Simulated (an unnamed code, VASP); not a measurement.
# Cross-check of SnTeS between VASP and the unnamed code

Wanted: the spread between two codes on one cell, functional and k mesh. The cell is taken from a series of runs on this material, whose earlier steps may have relaxed, scaled, displaced or heated it; both programs get it as it stands.

Program: the unnamed code. Level of theory: plane waves, with VASP 6.6.1 beside it; PBE. Results are calculated unless marked as measured.

### Step 1. The structure

The cell holds 3 atoms: 1 Sn, 1 S and 1 Te. Cell: a = 4.051 Å, b = 3.935 Å, c = 30.000 Å, α = 90.0°, β = 90.0°, γ = 121.0°. Vacuum lies along c.

### Step 2. The unnamed code: zone-centre phonons, PBE, pair 1

The unnamed code runs on its PAW soft_1 files.

Second derivatives magnify differences that forces hide, and they need a tight electronic threshold.

File input.yaml:

```yaml
crystal:
  lattice:
    - [4.0508948914, 0.0, 0.0]
    - [-2.0254474457, 3.3732479654, 0.0]
    - [0.0, 0.0, 30.0]
  atoms:
    - { symbol: Sn, position: [0.0028418861, 0.0056837721, 0.3371580142] }
    - { symbol: S, position: [0.3347452773, 0.6694905545, 0.3838995939] }
    - { symbol: Te, position: [0.6624128367, 0.3248256734, 0.2756090584] }
  periodic: [true, true, false]
kpoints:
  mp_grid: { grid: [12, 12, 1] }
hamiltonian:
  xc: pbe
  pseudopotentials: { kind: paw, paw: { folder: soft_1 } }
scf:
  occupations: { method: methfessel_paxton, width: 0.2 }
output:
  eigenvalues: true
phonons:
  method: dfpt
```

Launch:

```console
> dft run input.yaml --threads 8 --pin off --max-ram 16384MiB --backend cpu --events-out ev --progress --plain --runs-dir out
```

Numbers of over 12 decimals in the logs are rounded to 6 here.

The log of the run:

```text
zone centre: on kpoints.mp_grid the ground state, and the responses unless they are solved on pairs of k-points, stand on 43 of the mesh's 144 k-points, reduced under 2 symmetry operations, with k and −k counted as one. Each operation leaves every solved displacement unchanged or reverses it
Engine: dft, aarch64-unknown-linux-gnu
Pseudopotentials: kind: paw
Pseudopotential: Sn, paw, valence charge 14, recommended cutoff 420 eV (normal), soft_1/Sn.paw
Pseudopotential: S, paw, valence charge 6, recommended cutoff 420 eV (normal), soft_1/S.paw
Pseudopotential: Te, paw, valence charge 16, recommended cutoff 420 eV (normal), soft_1/Te.paw
Functional definition: PBE
  parameter kappa = 0.804
  parameter beta = 0.066725
  exchange = pbe_x(kappa = kappa, mu = beta*pi^2/3)
  correlation = pbe_c(beta = beta)
Crystal: 3 atoms, lattice volume = 409.940 Å³
Basis set: ecut = 420 eV, 8097 PW (Γ), exchange–correlation on 60×60×432 points (8 copies of the dense FFT grid, shifted against one another)
Bands: 22, of which v1, the nominal top of the filled ones, is band 18 counted from 1 (17 counted from 0)
Symmetry: 2 space group operations
k-points: 43 of 144 (time reversal used)
Non-local potential: Sn, projectors of the file, l = 0: 2, l = 1: 2, l = 2: 2, l = 3: 1
Non-local potential: S, projectors of the file, l = 0: 2, l = 1: 2, l = 2: 1
Non-local potential: Te, projectors of the file, l = 0: 2, l = 1: 2, l = 2: 2, l = 3: 1
PAW form: soft (Blöchl's): semilocal exchange-correlation on the pseudo side does not see the compensation charge
PAW one-centre angular grid: Sn, 590 points (default); XC on 64 Gauss nodes
PAW one-centre angular grid: S, 110 points (default); XC on 64 Gauss nodes
PAW one-centre angular grid: Te, 590 points (default); XC on 64 Gauss nodes
Initial density: superposition of atomic densities (neutral atoms: chi_scale 0, normalization atom)
Initial wavefunctions: pseudopotential atomic-orbital guess
Functional: x = pbe(κ = 0.804, μ = 0.219515), c = pbe(β = 0.066725)
SCF iter   1: F=—  HF=-13907.181401 eV  |F-HF|=—  |Δ(HF+E_count)|=         —  Δρ=1.38e-2  dr2=1.74e0  ethr=3.10e-3  ⟨swp⟩=14.1  Hψ=7690  notcnv=0
preconditioner: auto → LDOS  [metal: Δε(μ)=0.033 eV  Ē_g=8.726 eV  σ=0.200 eV  W_gap=0.14  n_scr=20 (ndim 8)  ℏωp=7.3 eV  f_vac=0.755  D(μ)=1.07/eV (n_scr^D=6)  β→1.0]
SCF iter   2: F=—  HF=-13907.029928 eV  |F-HF|=—  |Δ(HF+E_count)|=   1.51e-1  S|Δr|=    0.00e0  Δρ=1.04e-2  dr2=1.64e0  ethr=3.10e-3  ⟨swp⟩=4.2  Hψ=2350  notcnv=0
SCF iter   3: F=—  HF=-13906.826280 eV  |F-HF|=—  |Δ(HF+E_count)|=   2.04e-1  S|Δr|=    0.00e0  Δρ=1.72e-3  dr2=7.98e-2  ethr=3.10e-3  ⟨swp⟩=3.5  Hψ=1754  notcnv=0
SCF iter   4: F=—  HF=-13906.819856 eV  |F-HF|=—  |Δ(HF+E_count)|=   6.42e-3  S|Δr|=    0.00e0  Δρ=5.91e-4  dr2=2.25e-3  ethr=2.22e-4  ⟨swp⟩=2.3  Hψ=1610  notcnv=0
SCF iter   5: F=—  HF=-13906.819385 eV  |F-HF|=—  |Δ(HF+E_count)|=   4.71e-4  S|Δr|=    0.00e0  Δρ=1.20e-4  dr2=6.09e-5  ethr=6.26e-6  ⟨swp⟩=3.3  Hψ=1957  notcnv=0
SCF iter   6: F=—  HF=-13906.819454 eV  |F-HF|=—  |Δ(HF+E_count)|=   6.88e-5  S|Δr|=    0.00e0  Δρ=3.81e-5  dr2=5.17e-6  ethr=1.69e-7  ⟨swp⟩=3.7  Hψ=2180  notcnv=0
SCF iter   7: F=—  HF=-13906.819468 eV  |F-HF|=—  |Δ(HF+E_count)|=   1.39e-5  S|Δr|=    0.00e0  Δρ=1.11e-5  dr2=1.12e-6  ethr=1.44e-8  ⟨swp⟩=3.4  Hψ=1984  notcnv=0
SCF iter   8: F=—  HF=-13906.819516 eV  |F-HF|=—  |Δ(HF+E_count)|=   4.77e-5  S|Δr|=    0.00e0  Δρ=3.25e-6  dr2=4.28e-8  ethr=3.11e-9  ⟨swp⟩=3.4  Hψ=1797  notcnv=0
SCF iter   9: F=—  HF=-13906.819516 eV  |F-HF|=—  |Δ(HF+E_count)|=   1.51e-7  S|Δr|=    0.00e0  Δρ=9.99e-7  dr2=5.45e-9  ethr=1.19e-10  ⟨swp⟩=3.5  Hψ=2198  notcnv=0
SCF iter  10: F=—  HF=-13906.819516 eV  |F-HF|=—  |Δ(HF+E_count)|=   2.99e-8  S|Δr|=    0.00e0  Δρ=2.99e-7  dr2=3.48e-10  ethr=1.51e-11  ⟨swp⟩=3.6  Hψ=2194  notcnv=0
SCF iter  11: F=—  HF=-13906.819516 eV  |F-HF|=—  |Δ(HF+E_count)|=   3.74e-9  S|Δr|=    0.00e0  Δρ=6.97e-8  dr2=1.85e-11  ethr=1.00e-12  ⟨swp⟩=3.5  Hψ=2251  notcnv=0
SCF iter  12: F=-13906.819516 eV  HF=-13906.819516 eV  |F-HF|=1.86e-10  |Δ(HF+E_count)|=   1.21e-9  S|Δr|=    0.00e0  Δρ=1.99e-8  dr2=1.53e-12  ethr=1.00e-12  ⟨swp⟩=13.6  Hψ=6967  notcnv=0
SCF 1 converged in 12 iterations: F = -13906.819516 eV  dr2 = 1.53e-12
  greatest PAW one-centre occupation: 0.998 electrons in one spin orbital (limit 2), on the Te atom at site 2 (counted from 0), in its partial waves of l = 2
DFPT response loops at Γ: preconditioner auto → none (partly filled bands, converged f_vac=0.760); β = 0.50; Broyden in place of MSR1
SCF converged after 12 iterations
Stability not checked: this state was not tested for a lower state beside it, because cold or Methfessel-Paxton smearing, or corrected tetrahedra, fill the levels in a way that the test cannot read (fill_not_monotonic; see scf.lower_state_search)
Free energy (F): -13906.819516 eV
Harris-Foulkes:  -13906.819516 eV  (|F-HF|=1.86e-10)
Internal energy: -13906.819023 eV  (E = F + TS)
E sigma→0 (E₀):  -13906.819393 eV
Entropy (-TS):   -0.000493 eV (-0.164 meV/atom)
Fermi energy:    -5.391956 eV
Step filling:    the computed levels leave a gap of 0.0715 eV = 0.4 smearing widths at the electron count; against every level under it full and every level over it empty, smearing changes F+E_penalty+E_count by -0.146 meV and its σ→0 estimate by -0.023 meV
--- Per-component energies (eV) ---
  E_band       = -856.565683
  E_kinetic    = 442.809785
  E_local      = -54122.058647  (includes V_loc(G=0)·N_el)
  E_nonlocal   = 245.203072
  E_hartree    = 26785.279238
  E_xc         = -334.767135
  E_vxc        = -261.653979  (∫ρ·V_xc dr)
  E_paw        = -9650.724359  (= ΣΔE_a)
  E_vpaw       = -731.424795  (= ΣTr[D̂ρ^β])
  E_aug_tail   = 0.000388  (compensation charges beyond the density's cutoff)
  E_ewald      = 22727.438636
  E_smearing   = -0.000493  (= −TS)
  E_closure    = -0.000000  (closes the sum)
  Σ components = -13906.819516   (vs F -13906.819516, Δ=0.00e0)
--- Band table (eV; the first three rows and the last of 43) ---
  k-point 0: bands = [... 14 lower, -7.1930, -6.9395, -5.4429, -5.2042, -4.9419, -2.6508, -1.9188, -1.6336]
  k-point 1: bands = [... 14 lower, -7.3371, -6.9444, -5.7730, -5.5086, -4.6242, -2.4355, -1.7632, -1.6034]
  k-point 2: bands = [... 14 lower, -7.6199, -6.8975, -6.7080, -5.6777, -4.3421, -2.5016, -1.4030, -1.0805]
  k-point 42: bands = [... 14 lower, -9.0494, -8.2936, -7.0809, -6.3727, -4.3711, -1.4868, -0.7796, -0.3618]
--- Phonons (Γ-DFPT): 9 representative perturbations + reference, on 43 of 144 k-points (Σ response iterations 39) ---
  k mesh reduced under 2 symmetry operations, with k and −k counted as one. Each operation leaves every solved displacement unchanged or reverses it
  ASR residual: 3.917e-5 → 0.000e0 eV/Å²; symmetrization residual: 1.576e-5 eV/Å²
  ASR residual per site (eV/Å²): 3.92e-5 1.34e-5 1.41e-5
  Γ frequencies (cm⁻¹): 0.00 0.00 0.00 80.96 90.04 133.90 138.20 154.75 273.71
  non-analytic LO–TO correction: not included (Born effective charges unavailable; polar crystals: no LO–TO splitting at Γ)
```

Elapsed: 2.2 min, on 8 threads of Arm Neoverse N1, shared host; peak memory 1.9 GiB.

The column dr2 measures how far the density is from self-consistency, as an energy; F and HF (Harris–Foulkes) agree once it is small.

[end of part 1 of 3]

[Lines on the potential files, build, host, timing and source positions are cut from VASP's logs without a mark.]

[Logs are printed without paths, hosts, clocks, repeated set-up lines and the standing remarks that a program may print on its own settings, such as how far it seeks lower states.]

[Hosts, paths, dates, database ids (printed as entryN), source tags and the programs' standing remarks are cut or masked in the printed files.]

[VASP runs that did not converge can be left out without a line of their own.]
